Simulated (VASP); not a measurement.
## Band gap of SnS: mesh and cell

How far does the LDA gap of SnS depend on mesh and cell? The starting structure is a measured crystal structure from the Crystallography Open Database. Cell and atoms stay as given unless a step says otherwise.

Calculated with VASP 6.6.1; Kohn-Sham DFT with plane waves and PAW; LDA.

### Step 1. The starting structure

The structure is cubic, space group Fm-3m (No. 225). The conventional cell has a = 5.800 Å, b = 5.800 Å, c = 5.800 Å, α = 90.00°, β = 90.00°, γ = 90.00°. Nearest to Sn lie 6 S at 2.90 Å. S has 6 Sn at 2.90 Å nearest. Farther neighbours and most contacts between anions are not listed.

Structure file:

```xyz
2
Lattice="0.0000 2.9000 2.9000 2.9000 0.0000 2.9000 2.9000 2.9000 0.0000" Properties=species:S:1:pos:R:3 pbc="T T T"
Sn    2.9000    2.9000    2.9000
S     0.0000    0.0000    0.0000
```

### Step 2. Reference bands

The input, INCAR:

```
SYSTEM = SnS
PREC = Accurate
ENCUT = 350
EDIFF = 1E-06
NELM = 100
ISMEAR = 0
SIGMA = 0.03
LREAL = .FALSE.
ALGO = Normal
GGA = CA
NBANDS = 22
LORBIT = 11
LWAVE = .FALSE.
LCHARG = .FALSE.
KPAR = 4
LASPH = .TRUE.
```

The input, POSCAR:

```
SnS
1.0
    0.0000000000      2.9000000000      2.9000000000
    2.9000000000      0.0000000000      2.9000000000
    2.9000000000      2.9000000000      0.0000000000
Sn S
1 1
Direct
    0.5000000000      0.5000000000      0.5000000000
    0.0000000000      0.0000000000      0.0000000000
```

The input, KPOINTS:

```
Automatic mesh
0
Gamma
6 6 6
0 0 0
```

The input, KPOINTS_OPT:

```
Line mode
10
Line-mode
Reciprocal
  0.00000000   0.00000000   0.00000000 GAMMA
  0.50000000   0.00000000   0.50000000 X

  0.50000000   0.00000000   0.50000000 X
  0.50000000   0.25000000   0.75000000 W

  0.50000000   0.25000000   0.75000000 W
  0.37500000   0.37500000   0.75000000 K

  0.37500000   0.37500000   0.75000000 K
  0.00000000   0.00000000   0.00000000 GAMMA

  0.00000000   0.00000000   0.00000000 GAMMA
  0.50000000   0.50000000   0.50000000 L

  0.50000000   0.50000000   0.50000000 L
  0.62500000   0.25000000   0.62500000 U

  0.62500000   0.25000000   0.62500000 U
  0.50000000   0.25000000   0.75000000 W

  0.50000000   0.25000000   0.75000000 W
  0.50000000   0.50000000   0.50000000 L

  0.50000000   0.50000000   0.50000000 L
  0.37500000   0.37500000   0.75000000 K

  0.62500000   0.25000000   0.62500000 U
  0.50000000   0.00000000   0.50000000 X
```

Potentials, in the order of the species: Sn_d and S (LDA family, release 64).

Launch:

```bash
mpirun -np 4 vasp_std
```

The program printed:

```text
[banner, memory and clock lines left out]
running    4 mpi-ranks, on    1 nodes
 distrk:  each k-point on    1 cores,    4 groups
 distr:  one band on    1 cores,    1 groups

 POSCAR found type information on POSCAR SnS
 POSCAR found :  2 types and       2 ions
 LDA part: xc-table for (Slater(with rela. corr.)+CA(PZ))
 , standard interpolation
 POSCAR, INCAR and KPOINTS ok, starting setup
 FFT: planning ... GRIDC
 FFT: planning ... GRID_SOFT
 FFT: planning ... GRID
 WAVECAR not read
 entering main loop
       N       E                     dE             d eps       ncg     rms          rms(c)
DAV:   1     0.133768210416E+03    0.13377E+03   -0.74931E+03   758   0.938E+02
DAV:   2     0.424220621522E+01   -0.12953E+03   -0.12195E+03   736   0.309E+02
DAV:   3    -0.996221307075E+01   -0.14204E+02   -0.14104E+02   838   0.761E+01
DAV:   4    -0.103371895415E+02   -0.37498E+00   -0.37482E+00   848   0.131E+01
DAV:   5    -0.103453487305E+02   -0.81592E-02   -0.81589E-02   904   0.200E+00    0.567E+00
DAV:   6    -0.100440447444E+02    0.30130E+00   -0.66821E-01  1092   0.406E+00    0.377E+00
DAV:   7    -0.100389296014E+02    0.51151E-02   -0.70920E-02   848   0.104E+00    0.190E+00
DAV:   8    -0.100358373871E+02    0.30922E-02   -0.81628E-03   830   0.576E-01    0.143E-01
DAV:   9    -0.100355529003E+02    0.28449E-03   -0.14610E-03  1008   0.211E-01    0.592E-02
DAV:  10    -0.100355650641E+02   -0.12164E-04   -0.11786E-04   840   0.541E-02    0.334E-02
DAV:  11    -0.100355645198E+02    0.54437E-06   -0.89848E-06   878   0.156E-02
   1 F= -.10035565E+02 E0= -.10035565E+02  d E =-.393994E-25
 Start KPOINTS_OPT (optional k-point list driver)
k-point batch [1-16\100]
       N       E                     dE             ncg
DAV:   1    -0.765916528753E+02   -0.70948E+04      790
DAV:   2    -0.213190219036E+04   -0.20553E+04      774
DAV:   3    -0.236407673734E+04   -0.23217E+03      808
DAV:   4    -0.237030279629E+04   -0.62261E+01      860
DAV:   5    -0.237043727681E+04   -0.13448E+00      888
DAV:   6    -0.237044286677E+04   -0.55900E-02      964
DAV:   7    -0.237044308167E+04   -0.21490E-03      916
DAV:   8    -0.237044308871E+04   -0.70406E-05      828
DAV:   9    -0.237044308890E+04   -0.18768E-06      592
[...]
k-point batch [97-100\100]
       N       E                     dE             ncg
DAV:   1     0.679031022938E+04   -0.23557E+04      188
DAV:   2     0.626674025964E+04   -0.52357E+03      176
DAV:   3     0.621108575820E+04   -0.55655E+02      218
DAV:   4     0.620970249761E+04   -0.13833E+01      226
DAV:   5     0.620967383406E+04   -0.28664E-01      214
DAV:   6     0.620967228097E+04   -0.15531E-02      260
DAV:   7     0.620967225588E+04   -0.25089E-04      216
DAV:   8     0.620967225573E+04   -0.15201E-06      188
```

Wall time 24 s (4 MPI ranks of AMD EPYC 7R43, shared host); peak memory 0.48 GiB.

Lines that name or quote the potential files are left out of all logs, and their timing lines are given in words.

OUTCAR, selected parts (step 2):

```text
ion  position               nearest neighbor table
   1  0.500  0.500  0.500-   2 2.90   2 2.90   2 2.90   2 2.90   2 2.90   2 2.90
   2  0.000  0.000  0.000-   1 2.90   1 2.90   1 2.90   1 2.90   1 2.90   1 2.90

  LATTYP: Found a face centered cubic cell.
 ALAT       =     5.8000000000

 Subroutine GETGRP returns: Found 48 space group operations
 (whereof 48 operations were pure point group operations)

The static configuration has the point symmetry O_h .

 Found     16 irreducible k-points:

   k-points           NKPTS =     16   k-points in BZ     NKDIM =     16   number of bands    NBANDS=     22

   dimension x,y,z NGX =    28 NGY =   28 NGZ =   28
   dimension x,y,z NGXF=    56 NGYF=   56 NGZF=   56

   ENCUT  =  350.0 eV  25.72 Ry    5.07 a.u.   6.26  6.26  6.26*2*pi/ulx,y,z

   NELECT =      20.0000    total number of electrons

 k-points in reciprocal lattice and weights: Automatic mesh
   0.00000000  0.00000000  0.00000000       0.005
   0.16666667  0.00000000  0.00000000       0.037
   0.33333333  0.00000000  0.00000000       0.037
   0.50000000  0.00000000  0.00000000       0.019
   0.16666667  0.16666667  0.00000000       0.028
   0.33333333  0.16666667  0.00000000       0.111
   0.50000000  0.16666667  0.00000000       0.111
  -0.33333333  0.16666667  0.00000000       0.111
  -0.16666667  0.16666667  0.00000000       0.056
[...]
-0.33333333  0.33333333  0.16666667       0.111
  -0.33333333  0.50000000  0.16666667       0.056

 average (electrostatic) potential at core
       1-100.5424       2 -85.8684

 E-fermi :   6.4834

 k-point     1 :       0.0000    0.0000    0.0000
  band No.  band energies     occupation
    ...
      6      -7.6009      2.00000
      7       1.4569      2.00000
      8       3.7910      2.00000
      9       3.7910      2.00000
     10       3.7910      2.00000
     11      11.0631      0.00000
     12      11.0631      0.00000
     13      11.0631      0.00000
     14      12.2955      0.00000
     15      12.2955      0.00000
    ...

 k-point     2 :       0.1667    0.0000    0.0000
  band No.  band energies     occupation
    ...
      6      -7.3761      2.00000
      7       0.3571      2.00000
      8       3.8264      2.00000
      9       3.8264      2.00000
     10       4.6681      2.00000
     11       9.4992      0.00000
     12       9.7813      0.00000
     13       9.7813      0.00000
     14      12.4608      0.00000
     15      12.9692      0.00000
    ...

 k-point     3 :       0.3333    0.0000    0.0000
  band No.  band energies     occupation
    ...
      6      -6.8224      2.00000
      7      -1.2204      2.00000
      8       3.9370      2.00000
      9       3.9370      2.00000
     10       5.7026      2.00000
     11       7.8065      0.00000
     12       8.3068      0.00000
     13       8.3068      0.00000
     14      13.2545      0.00000
     15      14.6061      0.00000
    ...

  Total       -1.1904746     -1.1904746     -1.1904746      0.0000000     -0.0000000      0.0000000
  in kB      -39.1026982    -39.1026982    -39.1026982      0.0000000     -0.0000000      0.0000000
  external PRESSURE =     -39.1026982 kB  Pullay stress =       0.0000000 kB

  energy-cutoff  :      350.00
  volume of cell :       48.78
      direct lattice vectors                 reciprocal lattice vectors
     0.000000000  2.900000000  2.900000000    -0.172413793  0.172413793  0.172413793
     2.900000000  0.000000000  2.900000000     0.172413793 -0.172413793  0.172413793
     2.900000000  2.900000000  0.000000000     0.172413793  0.172413793 -0.172413793

 POSITION                                       TOTAL-FORCE (eV/Angst)
 -----------------------------------------------------------------------------------
      2.90000      2.90000      2.90000        -0.000000     -0.000000     -0.000000
      0.00000      0.00000      0.00000         0.000000      0.000000      0.000000
 -----------------------------------------------------------------------------------
    total drift:                                0.000000      0.000000      0.000000

  FREE ENERGIE OF THE ION-ELECTRON SYSTEM (eV)
  ---------------------------------------------------
  free  energy   TOTEN  =       -10.0355645198 eV

  energy  without entropy=      -10.0355645198  energy(sigma->0) =      -10.03556452

 total charge
# of ion       s       p       d       tot
------------------------------------------
    1        1.402   0.666   9.993  12.061
    2        1.366   2.277   0.000   3.643
--------------------------------------------------
tot          2.767   2.943   9.993  15.703

[... 3 further parts left out ...]
```

Spin-orbit coupling is off here; with elements this heavy it can split and shift levels by tenths of an eV. At this level the cell is under a tension of 3.9 GPa, so at these settings it is away from equilibrium.

The reference gap is 0.156 eV.

### Step 3. Bands with cell and atoms relaxed by LDA

Against step 2 the input has another starting structure. The cell comes from a relaxation at this level, not shown (45.81 Å³).

INCAR is that of step 2.

The input, POSCAR:

```
SnS
1.0
    0.0000000000      2.8400147548      2.8400147548
    2.8400147548      0.0000000000      2.8400147548
    2.8400147548      2.8400147548      0.0000000000
Sn S
1 1
Direct
    0.5000000000      0.5000000000      0.5000000000
    0.0000000000      0.0000000000      0.0000000000
```

KPOINTS is that of step 2.

KPOINTS_OPT is that of step 2.

Launch:

```bash
mpirun -np 4 vasp_std
```

The program printed:

```text
[... set-up lines as in an earlier step ...]
 entering main loop
       N       E                     dE             d eps       ncg     rms          rms(c)
DAV:   1     0.128701095972E+03    0.12870E+03   -0.74616E+03   826   0.955E+02
DAV:   2     0.327733886924E+01   -0.12542E+03   -0.11906E+03   740   0.314E+02
DAV:   3    -0.100231537499E+02   -0.13300E+02   -0.13216E+02   850   0.750E+01
DAV:   4    -0.103358423986E+02   -0.31269E+00   -0.31256E+00   818   0.117E+01
[...]
DAV:   9    -0.100712764285E+02    0.16882E-03   -0.88512E-04  1040   0.184E-01    0.678E-02
DAV:  10    -0.100712859646E+02   -0.95361E-05   -0.73426E-05   824   0.397E-02    0.240E-02
DAV:  11    -0.100712858162E+02    0.14842E-06   -0.64355E-06   884   0.158E-02
   1 F= -.10071286E+02 E0= -.10071286E+02  d E =-.222074E-19
 Start KPOINTS_OPT (optional k-point list driver)
k-point batch [1-16\100]
       N       E                     dE             ncg
DAV:   1     0.624956019825E+02   -0.63251E+04      798
DAV:   2    -0.195387738697E+04   -0.20164E+04      772
DAV:   3    -0.215327270135E+04   -0.19940E+03      840
DAV:   4    -0.215815057570E+04   -0.48779E+01      870
DAV:   5    -0.215825706772E+04   -0.10649E+00      876
DAV:   6    -0.215826157859E+04   -0.45109E-02      892
DAV:   7    -0.215826181407E+04   -0.23548E-03      950
DAV:   8    -0.215826182019E+04   -0.61246E-05      850
DAV:   9    -0.215826182032E+04   -0.12463E-06      598
[...]
k-point batch [97-100\100]
       N       E                     dE             ncg
DAV:   1     0.701250951897E+04   -0.26457E+04      196
DAV:   2     0.650881182079E+04   -0.50370E+03      182
DAV:   3     0.645671983201E+04   -0.52092E+02      194
DAV:   4     0.645551768064E+04   -0.12022E+01      242
DAV:   5     0.645549357523E+04   -0.24105E-01      218
DAV:   6     0.645549277137E+04   -0.80386E-03      236
DAV:   7     0.645549274902E+04   -0.22352E-04      252
DAV:   8     0.645549274894E+04   -0.79659E-07      188
```

Run time: 22 s. Hardware: 4 MPI ranks; peak memory 0.41 GiB.

Parts of OUTCAR (step 3):

```text
  Total       -0.0748443     -0.0748443     -0.0748443      0.0000000      0.0000000      0.0000000
  in kB       -2.6174447     -2.6174447     -2.6174447      0.0000000      0.0000000      0.0000000
  external PRESSURE =      -2.6174447 kB  Pullay stress =       0.0000000 kB

 POSITION                                       TOTAL-FORCE (eV/Angst)
 -----------------------------------------------------------------------------------
      2.84001      2.84001      2.84001        -0.000000      0.000000     -0.000000
      0.00000      0.00000      0.00000         0.000000     -0.000000      0.000000
 -----------------------------------------------------------------------------------
    total drift:                                0.000000      0.000000      0.000000

  FREE ENERGIE OF THE ION-ELECTRON SYSTEM (eV)
  ---------------------------------------------------
  free  energy   TOTEN  =       -10.0712858162 eV

  energy  without entropy=      -10.0712858162  energy(sigma->0) =      -10.07128582

[... 1 part as in an earlier step ...]

[... 2 further parts left out ...]
[key lines of the parts left out:]
E-fermi :   7.1888
```

With cell and atoms relaxed by LDA the gap is 0.340 eV, +0.184 eV from the reference, as sampled along the path, between whose points the bands may cross.

### Step 4. Bands with a 10×10×10 mesh

Against step 2 the input has a 10×10×10 mesh.

INCAR is that of step 3.

The input, POSCAR:

```
SnS
1.0
    0.0000000000      2.9000000000      2.9000000000
    2.9000000000      0.0000000000      2.9000000000
    2.9000000000      2.9000000000      0.0000000000
Sn S
1 1
Direct
    0.5000000000      0.5000000000      0.5000000000
    0.0000000000      0.0000000000      0.0000000000
```

The input, KPOINTS:

```
Automatic mesh
0
Gamma
10 10 10
0 0 0
```

KPOINTS_OPT is that of step 3.

Launch:

```bash
mpirun -np 4 vasp_std
```

The program printed:

```text
[... set-up lines as in an earlier step ...]
 entering main loop
       N       E                     dE             d eps       ncg     rms          rms(c)
DAV:   1     0.126973064563E+03    0.12697E+03   -0.75568E+03  2294   0.915E+02
DAV:   2     0.308200046747E+01   -0.12389E+03   -0.11754E+03  2206   0.290E+02
DAV:   3    -0.999349059585E+01   -0.13075E+02   -0.12989E+02  2502   0.734E+01
DAV:   4    -0.103294350830E+02   -0.33594E+00   -0.33577E+00  2442   0.125E+01
[...]
DAV:  10    -0.100134418208E+02   -0.14782E-04   -0.13465E-04  2414   0.566E-02    0.387E-02
DAV:  11    -0.100134410644E+02    0.75640E-06   -0.10081E-05  2572   0.173E-02    0.448E-03
DAV:  12    -0.100134408902E+02    0.17419E-06   -0.11062E-06  1586   0.868E-03
   1 F= -.10013441E+02 E0= -.10013441E+02  d E =-.215893E-26
 Start KPOINTS_OPT (optional k-point list driver)
k-point batch [1-47\100]
       N       E                     dE             ncg
DAV:   1    -0.237885884154E+03   -0.19557E+05     2338
DAV:   2    -0.620795652832E+04   -0.59701E+04     2220
DAV:   3    -0.686268755268E+04   -0.65473E+03     2520
DAV:   4    -0.687942573444E+04   -0.16738E+02     2498
DAV:   5    -0.687978786236E+04   -0.36213E+00     2696
DAV:   6    -0.687980088754E+04   -0.13025E-01     2674
DAV:   7    -0.687980141345E+04   -0.52591E-03     2942
DAV:   8    -0.687980142412E+04   -0.10671E-04     2156
DAV:   9    -0.687980142444E+04   -0.32190E-06     1766
[...]
k-point batch [95-100\100]
       N       E                     dE             ncg
DAV:   1     0.225405403609E+05   -0.35739E+04      284
DAV:   2     0.217898135309E+05   -0.75073E+03      272
DAV:   3     0.217129142990E+05   -0.76899E+02      320
DAV:   4     0.217110405225E+05   -0.18738E+01      340
DAV:   5     0.217110006182E+05   -0.39904E-01      332
DAV:   6     0.217109992267E+05   -0.13916E-02      364
DAV:   7     0.217109991711E+05   -0.55547E-04      350
DAV:   8     0.217109991710E+05   -0.18186E-06      290
```

It took 29 s on 4 MPI ranks; peak memory 0.5 GiB.

From OUTCAR (step 4):

```text
  Total       -1.0474571     -1.0474571     -1.0474571     -0.0000000      0.0000000     -0.0000000
  in kB      -34.4051001    -34.4051001    -34.4051001     -0.0000000      0.0000000     -0.0000000
  external PRESSURE =     -34.4051001 kB  Pullay stress =       0.0000000 kB

  FREE ENERGIE OF THE ION-ELECTRON SYSTEM (eV)
  ---------------------------------------------------
  free  energy   TOTEN  =       -10.0134408902 eV

  energy  without entropy=      -10.0134408902  energy(sigma->0) =      -10.01344089

[... 2 parts as in an earlier step ...]

[... 2 further parts left out ...]
[key lines of the parts left out:]
E-fermi :   6.4922
```

With a 10×10×10 mesh the gap is 0.162 eV, +0.006 eV from the reference.

### Step 5. All runs side by side

```
                          run  gap (eV)  change (eV)  core minutes
                    reference     0.156            -           1.6
cell and atoms relaxed by LDA      0.34        0.184          1.47
              a 10×10×10 mesh     0.162        0.006          1.93
```

Core minutes are wall time times ranks of the run shown, on a shared host.

### Step 6. Results

| Quantity | Value |
| --- | --- |
| reference gap | 0.156 eV |
| gap with cell and atoms relaxed by LDA | 0.340 eV |
| gap with a 10×10×10 mesh | 0.162 eV |

What this shows: Among the runs that read a gap along the path, the one with cell and atoms relaxed by LDA moves it most, by +0.184 eV. On finer settings it changes by +0.006 eV with a 10×10×10 mesh. The functional's own error isn't tested here. Further runs on this material are not shown.

### Rerun: a gap that belongs to the k points

The gap of the band run in step 2 is read on a 6×6×6 mesh and some extra points. That only samples the bands. Where the band edges lie between the points the gap comes out too wide, and bands that touch or cross can seem to have a gap. VASP doesn't warn of that.

Below, "first run" is the band run in step 2. The reruns are single points on the cell at which that run ended, with a narrow smearing, on meshes that are multiples of six and so hold the zone's halves and thirds. KPOINTS_OPT then adds 5×5×5 grids round the band edges found so far. The grids follow the edges, and get three times finer whenever they enclose them. Changes from the first run's INCAR to the rerun's:

```diff
-SIGMA = 0.03
+SIGMA = 0.01
```

The rerun's KPOINTS:

```
Automatic mesh
0
Gamma
18 18 18
0 0 0
```

The runs side by side ("none" means an overlap, or a gap under 0.02 eV):

| run | k mesh | extra k points | gap (eV) | wall time |
| --- | --- | --- | --- | --- |
| first run | 6×6×6 | 100 | 0.156 | 24 s on 4 ranks |
| the same again | 6×6×6 | 100 | 0.156 | 14 s on 4 ranks |
| test | 12×12×12 | 0 | 0.345 | 10 s on 4 ranks |
| test | 18×18×18 | 0 | 0.192 | 21 s on 4 ranks |
| test | 18×18×18 | 125 | 0.075 | 28 s on 4 ranks |
| test | 18×18×18 | 125 | 0.025 | 51 s on 4 ranks |
| test | 18×18×18 | 250 | 0.025 | 35 s on 4 ranks |
| rerun | 18×18×18 | 250 | none | 33 s on 4 ranks |

The first run was on 4 MPI ranks of AMD EPYC 7R43 (Zen 3), shared host. The later ones used another build of VASP 6.6.1, on AMD EPYC (Zen 3 and Zen 4) in virtual machines on shared hosts, so their times compare only roughly.

The gap of 0.156 eV came from the sampling. With LDA, this cell of SnS has none above 0.02 eV: its bands overlap, touch or nearly touch, so at this level it is a metal or semimetal for practical purposes. Whether the real material has a gap is another question, since such functionals tend to underestimate gaps. Where the text above gives it a gap or calls it not metallic, that holds for the sampled points alone. Any other gap in this study is an upper bound in the same way, and wasn't redone in this section.

[Lines on the potential files, build, host, timing and source positions are cut from VASP's logs without a mark.]

[Logs are printed without paths, hosts, clocks, repeated set-up lines and the standing remarks that a program may print on its own settings, such as how far it seeks lower states.]

[Hosts, paths, dates, database ids (printed as entryN), source tags and the programs' standing remarks are cut or masked in the printed files.]
